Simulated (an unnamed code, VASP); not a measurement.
## Cross-check of MoS2 between VASP and the unnamed code

One calculation is typed for both programs; each brings its own data sets. How far apart do they land? The structure shown is the start of the unnamed-code relaxation below; VASP solves that cell, so the two are compared at the walk's first step.

Program: the unnamed code. Level of theory: plane waves, with VASP 6.6.1 beside it; single point at PBE. Results are calculated unless marked as measured.

### Step 1. Set-up

The cell holds 3 atoms: 1 Mo and 2 S. Its edges and angles: a = 3.118 Å, b = 3.118 Å, c = 29.929 Å, α = 90.0°, β = 90.0°, γ = 120.0°. Vacuum lies along c. The height across the vacuum is the one that the program set for its solve, not the one typed.

### Step 2. The unnamed code: relaxation, PBE

The unnamed code runs on its default PAW (the set named soft_2) files.

The two programs are compared at the cell with which this relaxation starts, whose forces are those of its first step.

Contents of input.yaml:

```yaml
crystal:
  lattice:
    - [3.11845161, 0.0, 0.0]
    - [-1.55922581, 2.70065831, 0.0]
    - [0.0, 0.0, 19.125]
  atoms:
    - { symbol: Mo, position: [0.0, 0.0, 0.5] }
    - { symbol: S, position: [0.33333333, 0.66666667, 0.41988193] }
    - { symbol: S, position: [0.33333333, 0.66666667, 0.58011807] }
  periodic: [true, true, false]
kpoints:
  mp_grid: { grid: [10, 10, 1] }
scf:
  occupations: { method: fermi_dirac, width: 0.05 }
hamiltonian:
  xc: pbe
  pseudopotentials: { kind: paw }
output:
  forces: true
  stress: true
relax:
  f_tol: 0.02
  max_steps: 50
  cell: {}
```

Started as:

```sh
dft run input.yaml --threads 4 --pin off --max-ram 8192MiB --backend cpu --events-out ev --progress --plain --runs-dir out
```

Some long numbers in the logs are rounded to 6 decimals here.

The program printed:

```text
Warning: crystal.periodic: the lattice vector that does not repeat stood 0.000° off the slab's normal, 19.125 Å along it as the deck builds it. The run solves the slab on a vector along the normal, 29.929 Å long, with every atom where it was (on the deck's vector they left 16.06 Å outside them, and the widest stretch free of ions among them is 1.53 Å). A fractional position that the run reports is one of the run's ce [...]
crystal.periodic: the lattice vector that does not repeat stood 0.000° off the slab's normal, 19.125 Å along it as the deck builds it. The run solves the slab on a vector along the normal, 29.929 Å long, with every atom where it was (on the deck's vector they left 16.06 Å outside them, and the widest stretch free of ions among them is 1.53 Å). A fractional position that the run reports is one of the run's cell, which [...]
Engine: dft, aarch64-unknown-linux-gnu
Pseudopotentials: kind: paw
Pseudopotential: Mo, paw, valence charge 14, recommended cutoff 420 eV (normal), Mo.paw
Pseudopotential: S, paw, valence charge 6, recommended cutoff 420 eV (normal), S.paw
Functional definition: PBE
  parameter kappa = 0.804
  parameter beta = 0.066725
  exchange = pbe_x(kappa = kappa, mu = beta*pi^2/3)
  correlation = pbe_c(beta = beta)
Crystal: 3 atoms, lattice volume = 252.058 Å³
Basis set: ecut = 420 eV, 4901 PW (Γ), exchange–correlation on 48×48×432 points (8 copies of the dense FFT grid, shifted against one another)
Bands: 17, of which v1, the nominal top of the filled ones, is band 13 counted from 1 (12 counted from 0)
Symmetry: 12 space group operations
Space group: P-6m2 (ITA 187), of the structure as read, at distance tolerance 6.3e-5 Å
k-points: 14 of 100 (time reversal used)
Non-local potential: Mo, projectors of the file, l = 0: 3, l = 1: 2, l = 2: 2, l = 3: 1
Non-local potential: S, projectors of the file, l = 0: 2, l = 1: 2, l = 2: 2
PAW form: soft (Blöchl's): semilocal exchange-correlation on the pseudo side does not see the compensation charge
PAW one-centre angular grid: Mo, 590 points (default); XC on 64 Gauss nodes
PAW one-centre angular grid: S, 110 points (default); XC on 64 Gauss nodes
Initial density: superposition of atomic densities (neutral atoms: chi_scale 0, normalization atom), corrected by the library's trained network
Initial wavefunctions: pseudopotential atomic-orbital guess
Functional: x = pbe(κ = 0.804, μ = 0.219515), c = pbe(β = 0.066725)
SCF iter   1: F=—  HF=-6762.711859 eV  |F-HF|=—  |Δ(HF+E_count)|=         —  Δρ=2.78e-3  dr2=1.29e-2  ethr=1.77e-3  ⟨swp⟩=15.2  Hψ=2472  notcnv=0
preconditioner: auto → none  [insulator: Δε(μ)=1.961 eV  Ē_g=8.393 eV  σ=0.050 eV  W_gap=1.00  n_scr=16 (ndim 8)  ℏωp=9.9 eV  f_vac=0.766  D(μ)=0.00/eV (n_scr^D=0)  ε∞_Penn≈2.4]
[...]
Initial density: handed on by an earlier stage of this run
Initial wavefunctions: those handed on with the density
iter 1 solved again at ethr=1.50e-4 eV; its pass at ethr=3.10e-3 eV (dr2=3.90e-2 eV) is discarded
SCF iter   1: F=—  HF=-6762.821766 eV  |F-HF|=—  |Δ(HF+E_count)|=         —  Δρ=2.29e-3  dr2=4.05e-2  ethr=1.50e-4  ⟨swp⟩=2.3  Hψ=2189  notcnv=0
preconditioner: auto → none  [insulator: Δε(μ)=1.896 eV  Ē_g=8.032 eV  σ=0.050 eV  W_gap=1.00  n_scr=16 (ndim 8)  ℏωp=9.7 eV  f_vac=0.765  D(μ)=0.00/eV (n_scr^D=0)  ε∞_Penn≈2.5]
SCF iter   2: F=—  HF=-6762.841166 eV  |F-HF|=—  |Δ(HF+E_count)|=   1.94e-2  Δρ=4.63e-3  dr2=1.91e-1  ethr=1.50e-4  ⟨swp⟩=4.0  Hψ=617  notcnv=0  recentre
SCF iter   3: F=—  HF=-6762.815920 eV  |F-HF|=—  |Δ(HF+E_count)|=   2.52e-2  Δρ=1.03e-3  dr2=5.22e-3  ethr=1.50e-4  ⟨swp⟩=3.4  Hψ=582  notcnv=0
SCF iter   4: F=—  HF=-6762.815362 eV  |F-HF|=—  |Δ(HF+E_count)|=   5.58e-4  Δρ=3.45e-4  dr2=1.96e-4  ethr=2.01e-5  ⟨swp⟩=2.9  Hψ=472  notcnv=0
SCF iter   5: F=—  HF=-6762.815336 eV  |F-HF|=—  |Δ(HF+E_count)|=   2.57e-5  Δρ=1.50e-4  dr2=7.53e-5  ethr=7.55e-7  ⟨swp⟩=3.4  Hψ=553  notcnv=0
SCF iter   6: F=—  HF=-6762.815314 eV  |F-HF|=—  |Δ(HF+E_count)|=   2.15e-5  Δρ=4.05e-5  dr2=2.69e-6  ethr=2.90e-7  ⟨swp⟩=3.3  Hψ=463  notcnv=0
SCF iter   7: F=-6762.815315 eV  HF=-6762.815315 eV  |F-HF|=1.41e-8  |Δ(HF+E_count)|=   3.48e-7  Δρ=4.75e-6  dr2=4.00e-8  ethr=1.15e-9  ⟨swp⟩=5.9  Hψ=1493  notcnv=0
SCF 2 converged in 7 iterations: F = -6762.815315 eV  dr2 = 4.00e-8
relax step   2: F+E_penalty+E_count = -6762.81531476 eV  Δ(F+E_penalty+E_count) = -9.551e-2 eV  max|allowed force component| = 8.693e-2 eV/Å  Δτ_max = 0.0362 Å  P = -0.004 N/m  Ω = 262.356 Å³  energy of the carried Pulay correction = -2.542e-4 eV  fix = [c, alpha, beta]  reactions: c -0.000 N/m  (7 SCF iters, dr2 threshold 3.00e-7 eV, accepted)
[...]
relax step   3: F+E_penalty+E_count = -6762.81554566 eV  Δ(F+E_penalty+E_count) = -2.309e-4 eV  max|allowed force component| = 3.799e-2 eV/Å  Δτ_max = 0.0092 Å  P = -0.146 N/m  Ω = 263.578 Å³  energy of the carried Pulay correction = -2.837e-4 eV  fix = [c, alpha, beta]  reactions: c -0.000 N/m  (6 SCF iters, dr2 threshold 3.00e-7 eV, accepted)
[...]
relax step   4: F+E_penalty+E_count = -6762.81579988 eV  Δ(F+E_penalty+E_count) = -2.542e-4 eV  max|allowed force component| = 2.149e-3 eV/Å  Δτ_max = 0.0033 Å  P = +0.004 N/m  Ω = 262.879 Å³  energy of the carried Pulay correction = -2.668e-4 eV  fix = [c, alpha, beta]  reactions: c +0.000 N/m  (6 SCF iters, dr2 threshold 9.02e-8 eV, accepted)
[...]
relax step   5: F+E_penalty+E_count = -6762.81605554 eV  Δ(F+E_penalty+E_count) = -2.557e-4 eV  max|allowed force component| = 2.037e-3 eV/Å  Δτ_max = 0.0000 Å  P = +0.004 N/m  Ω = 262.879 Å³  fix = [c, alpha, beta]  reactions: c +0.000 N/m  stress off target by 3.62e-3 N/m on what of the cell is left free  SCF on the basis re-selected at this cell (its energy is not comparable with the rows above)  (6 SCF iters)
basis re-selected at this cell: Δ(F+E_penalty+E_count) = -2.557e-4 eV, ΔP = -0.000 N/m vs the last step (what re-selecting the basis moved, of the pressure what is left beyond the Pulay correction that the steps carried, after the strain that the cell walked since its last selection, with what the two solves' SCF thresholds leave and, on support functions, any second-order correction that the steps lacked; it is no m [...]
SCF converged after 6 iterations
Free energy (F): -6762.816056 eV
Harris-Foulkes:  -6762.816056 eV  (|F-HF|=6.31e-9)
Internal energy: -6762.816056 eV  (E = F + TS)
E sigma→0 (E₀):  -6762.816056 eV
Fermi energy:    -5.065411 eV
--- Per-component energies (eV) ---
  E_band       = -576.066785
  E_kinetic    = 654.902656
  E_local      = -43952.766339  (includes V_loc(G=0)·N_el)
  E_nonlocal   = 199.062051
  E_hartree    = 21540.175184
  E_xc         = -378.037414
  E_vxc        = -404.347240  (∫ρ·V_xc dr)
  E_paw        = -4401.471275  (= ΣΔE_a)
  E_vpaw       = -153.268649  (= ΣTr[D̂ρ^β])
  E_aug_tail   = 0.000043  (compensation charges beyond the density's cutoff)
  E_ewald      = 19575.319038
  E_smearing   = -0.000000  (= −TS)
  E_closure    = 0.000000  (closes the sum)
  Σ components = -6762.816056   (vs F -6762.816056, Δ=0.00e0)
--- Forces (eV/Å), atoms counted from 1 ---
  atom   1  Mo    -0.00000000     0.00000000    -0.00000000
  atom   2  S      0.00000000     0.00000000    -0.00203734
  atom   3  S      0.00000000     0.00000000     0.00203734
  max |Σ_I F_I| component: 1.14e-16 eV/Å
--- 2D stress c σ (N/m, compression-positive) ---
        0.003623      -0.000000      -0.000000
       -0.000000       0.003623       0.000000
       -0.000000       0.000000       0.000000
  P = ½ c Tr σ = 0.0036 N/m
--- Relaxed structure (4 steps of the walk, 4 accepted, 1 SCFs on fresh bases) ---
  F+E_penalty+E_count = -6762.81605554 eV   max|allowed force component| = 2.037e-3 eV/Å   (the final SCF, on the basis selected at the relaxed cell)
  cell:  # Å, volume = 262.8787 Å³
    - [3.184682, 2.9480604809676896e-9, 0]
    - [-1.592341, 2.758015, 0]
    - [0, 0, 29.929032]
  atoms:
    - { symbol: Mo, position: [3.7007434429898743e-17, 4.523130833406372e-17, 0.319506] }
    - { symbol: S, position: [0.333333, 0.666667, 0.267297] }
    - { symbol: S, position: [0.333333, 0.666667, 0.371715] }
```

Elapsed: 8.4 s, on 4 threads of Arm Neoverse V1, shared host; peak memory 0.49 GiB.

### Step 3. VASP: single point, PBE, start cell

The same cell, functional, mesh and smearing now go to VASP, with its own data sets.

Lines of VASP's logs that name or quote its potential files are left out.

Contents of INCAR:

```
SYSTEM = MoS2
PREC = Accurate
ENCUT = 400
EDIFF = 1E-06
NELM = 120
ISMEAR = -1
SIGMA = 0.05
LREAL = .FALSE.
ALGO = Normal
GGA = PE
NBANDS = 19
LASPH = .TRUE.
LORBIT = 11
LWAVE = .FALSE.
LCHARG = .FALSE.
ISIF = 2
LDIPOL = .TRUE.
IDIPOL = 3
DIPOL = 0.5 0.5 0.32
LVHAR = .TRUE.
GGA_COMPAT = .FALSE.
EFERMI = MIDGAP
NELMDL = -8
KPAR = 2
```

Contents of POSCAR:

```
MoS2
1.0
    3.1184520000      0.0000000000      0.0000000000
   -1.5592260000      2.7006580000      0.0000000000
    0.0000000000      0.0000000000     29.9290320000
Mo S
1 2
Direct
    0.0000000000      0.0000000000      0.3195058230
    0.3333333950      0.6666667901      0.2683094462
    0.3333333950      0.6666667901      0.3707021998
```

Contents of KPOINTS:

```
Automatic mesh
0
Gamma
10 10 1
0 0 0
```

Potentials, in the order of the species: Mo_sv and S (PBE family, release 64).

Started as:

```sh
mpirun -np 2 vasp_std
```

The program printed:

```text
[banner, memory and clock lines left out]
running    2 mpi-ranks, on    1 nodes
 distrk:  each k-point on    1 cores,    2 groups
 distr:  one band on    1 cores,    1 groups

 POSCAR found type information on POSCAR MoS
 POSCAR found :  2 types and       3 ions
 LDA part: xc-table for (Slater+PW92), standard interpolation
 POSCAR, INCAR and KPOINTS ok, starting setup
 FFT: planning ... GRIDC
 FFT: planning ... GRID_SOFT
 FFT: planning ... GRID
 WAVECAR not read
 entering main loop
       N       E                     dE             d eps       ncg     rms          rms(c)
DAV:   1     0.136757396588E+03    0.13676E+03   -0.11951E+04   756   0.846E+02
DAV:   2    -0.117954496104E+02   -0.14855E+03   -0.14416E+03   768   0.201E+02
DAV:   3    -0.230160642859E+02   -0.11221E+02   -0.11179E+02   757   0.528E+01
DAV:   4    -0.231473864117E+02   -0.13132E+00   -0.13106E+00   701   0.642E+00
DAV:   5    -0.231502662122E+02   -0.28798E-02   -0.28796E-02   724   0.892E-01
DAV:   6    -0.231503632020E+02   -0.96990E-04   -0.96989E-04   713   0.146E-01
DAV:   7    -0.231503677404E+02   -0.45384E-05   -0.45383E-05   722   0.281E-02
DAV:   8    -0.231503679852E+02   -0.24483E-06   -0.24489E-06   657   0.601E-03    0.270E+01
DAV:   9    -0.220721961640E+02    0.10782E+01   -0.94509E+00   563   0.196E+01    0.965E+00
DAV:  10    -0.219355660470E+02    0.13663E+00   -0.43466E+00   581   0.123E+01    0.639E+00
DAV:  11    -0.217583208764E+02    0.17725E+00   -0.98876E-01   604   0.624E+00    0.166E+00
DAV:  12    -0.217583462306E+02   -0.25354E-04   -0.34179E-02   639   0.114E+00    0.911E-01
DAV:  13    -0.217544235203E+02    0.39227E-02   -0.17797E-02   600   0.873E-01    0.114E-01
DAV:  14    -0.217540889202E+02    0.33460E-03   -0.69725E-04   675   0.184E-01    0.651E-02
[...]
DAV:  19    -0.217543521913E+02   -0.74820E-04   -0.58963E-06   602   0.131E-02    0.675E-03
DAV:  20    -0.217543964565E+02   -0.44265E-04   -0.27157E-06   539   0.778E-03    0.155E-03
DAV:  21    -0.217544231581E+02   -0.26702E-04   -0.96847E-07   559   0.301E-03    0.175E-03
DAV:  22    -0.217544362726E+02   -0.13114E-04   -0.52084E-07   514   0.189E-03    0.616E-04
DAV:  23    -0.217544420653E+02   -0.57928E-05   -0.13733E-07   469   0.119E-03    0.459E-04
DAV:  24    -0.217544473641E+02   -0.52988E-05   -0.18378E-07   494   0.102E-03    0.262E-04
DAV:  25    -0.217544484739E+02   -0.11098E-05   -0.99390E-09   383   0.448E-04    0.401E-04
DAV:  26    -0.217544492843E+02   -0.81036E-06   -0.17214E-08   384   0.504E-04
   1 F= -.21754449E+02 E0= -.21754449E+02  d E =-.399337E-09
```

From OUTCAR (step 3):

```text
ion  position               nearest neighbor table
   1  0.000  0.000  0.320-   2 2.36   3 2.36   2 2.36   3 2.36   2 2.36   3 2.36
   2  0.333  0.667  0.268-   1 2.36   1 2.36   1 2.36
   3  0.333  0.667  0.371-   1 2.36   1 2.36   1 2.36

  LATTYP: Found a hexagonal cell.
 ALAT       =     3.1184520000
 C/A-ratio  =     9.5974002486

 Subroutine GETGRP returns: Found 12 space group operations
 (whereof  6 operations were pure point group operations)

The static configuration has the point symmetry C_3v.
 The point group associated with its full space group is D_3h.

 Found     14 irreducible k-points:

   k-points           NKPTS =     14   k-points in BZ     NKDIM =     14   number of bands    NBANDS=     19

   dimension x,y,z NGX =    20 NGY =   20 NGZ =  196
   dimension x,y,z NGXF=    40 NGYF=   40 NGZF=  392

   ENCUT  =  400.0 eV  29.40 Ry    5.42 a.u.   5.09  5.09 48.81*2*pi/ulx,y,z

   NELECT =      26.0000    total number of electrons

 k-points in reciprocal lattice and weights: Automatic mesh
   0.00000000  0.00000000  0.00000000       0.010
   0.10000000  0.00000000  0.00000000       0.060
   0.20000000  0.00000000  0.00000000       0.060
   0.30000000 -0.00000000  0.00000000       0.060
   0.40000000 -0.00000000  0.00000000       0.060
   0.50000000 -0.00000000  0.00000000       0.030
   0.10000000  0.10000000  0.00000000       0.060
   0.20000000  0.10000000  0.00000000       0.120
   0.30000000  0.10000000  0.00000000       0.120
[...]
0.40000000  0.20000000  0.00000000       0.060
   0.30000000  0.30000000  0.00000000       0.060

 dipolmoment           0.000000      0.000000      0.000001 electrons x Angstroem

 average (electrostatic) potential at core
       1 -84.6651       2 -94.5067       3 -94.5067

 E-fermi :  -2.2656

 k-point     1 :       0.0000    0.0000    0.0000
  band No.  band energies     occupation
    ...
      9      -5.9778      2.00000
     10      -5.0565      2.00000
     11      -4.7690      2.00000
     12      -4.7690      2.00000
     13      -3.2435      2.00000
     14      -0.2430      0.00000
     15      -0.2430      0.00000
     16       0.0882      0.00000
     17       0.0883      0.00000
     18       2.2365      0.00000
    ...

 k-point     2 :       0.1000    0.0000    0.0000
  band No.  band energies     occupation
    ...
      9      -5.8073      2.00000
     10      -5.7358      2.00000
     11      -5.0161      2.00000
     12      -4.3335      2.00000
     13      -3.3156      2.00000
     14      -0.4152      0.00000
     15      -0.3399      0.00000
     16      -0.0959      0.00000
     17       0.0367      0.00000
     18       2.4785      0.00000
    ...

 k-point     3 :       0.2000    0.0000    0.0000
  band No.  band energies     occupation
    ...
      9      -6.5757      2.00000
     10      -5.5475      2.00000
     11      -5.3474      2.00000
     12      -4.3512      2.00000
     13      -3.6898      2.00000
     14      -0.8580      0.00000
     15      -0.4759      0.00000
     16      -0.3248      0.00000
     17       0.6133      0.00000
     18       3.0593      0.00000
    ...

  Total        3.0151084      3.0151069      3.1222070      0.0000000      0.0000000      0.0000000
  in kB       19.1651485     19.1651392     19.8459071      0.0000000      0.0000000      0.0000000
  external PRESSURE =      19.3920649 kB  Pullay stress =       0.0000000 kB

  energy-cutoff  :      400.00
  volume of cell :      252.06
      direct lattice vectors                 reciprocal lattice vectors
     3.118452000  0.000000000  0.000000000     0.320671923  0.185140066  0.000000000
    -1.559226000  2.700658000  0.000000000     0.000000000  0.370280132  0.000000000
     0.000000000  0.000000000 29.929032000     0.000000000  0.000000000  0.033412374

 POSITION                                       TOTAL-FORCE (eV/Angst)
 -----------------------------------------------------------------------------------
      0.00000      0.00000      9.56250        -0.000000      0.000000     -0.000000
     -0.00000      1.80044      8.03024         0.000000     -0.000000     -1.059952
     -0.00000      1.80044     11.09476         0.000000      0.000000      1.059952
 -----------------------------------------------------------------------------------
    total drift:                               -0.000000     -0.000328      0.000031

  FREE ENERGIE OF THE ION-ELECTRON SYSTEM (eV)
  ---------------------------------------------------
  free  energy   TOTEN  =       -21.7544492843 eV

  energy  without entropy=      -21.7544492839  energy(sigma->0) =      -21.75444928

 vacuum level on the upper side and lower side of the slab         2.698         2.698

 total charge
# of ion       s       p       d       tot
------------------------------------------
    1        2.307   6.248   4.039  12.594
    2        1.364   2.367   0.000   3.731
    3        1.364   2.367   0.000   3.731
--------------------------------------------------
tot          5.035  10.983   4.039  20.057

[... 3 further parts left out ...]
```

This run has no spin polarisation, so a moment on Mo, if there is one, isn't seen.

### Step 4. Comparison

Known differences besides the potentials themselves: the unnamed code cuts the interaction across the vacuum, VASP repeats the sheet with a dipole correction; the cutoff is 420 eV in the unnamed code and 400 eV in VASP. Total energies have different zeros and are not compared.

Forces (eV/Å; atoms numbered as in POSCAR):

```tsv
atom	unnamed code x, y, z	VASP x, y, z
Mo1	0.000, 0.000, 0.000	0.000, 0.000, 0.000
S2	0.000, 0.000, -1.074	0.000, 0.000, -1.060
S3	0.000, 0.000, 1.074	0.000, 0.000, 1.060
```

The forces differ by 6.7 meV/Å r.m.s., which is 1.3 % of the r.m.s. force of 0.500 eV/Å (both taken over all components). With vacuum in the cell, a pressure given here is an average over mostly empty space and none of the material.

### Step 5. What came out

```json
{
 "r.m.s. force difference (single point, PBE, start cell)": "1.3 % of the r.m.s. force"
}
```

**Reading.** The r.m.s. force difference is 1.3 % of the r.m.s. force (single point, PBE, start cell), within the 3 % picked in this series as the mark of a large difference. 2 further runs of this series are not shown here. How closely two codes agree says nothing of how well the functional describes the real material.

[Lines on the potential files, build, host, timing and source positions are cut from VASP's logs without a mark.]

[Logs are printed without paths, hosts, clocks, repeated set-up lines and the standing remarks that a program may print on its own settings, such as how far it seeks lower states.]

[Hosts, paths, dates, database ids (printed as entryN), source tags and the programs' standing remarks are cut or masked in the printed files.]
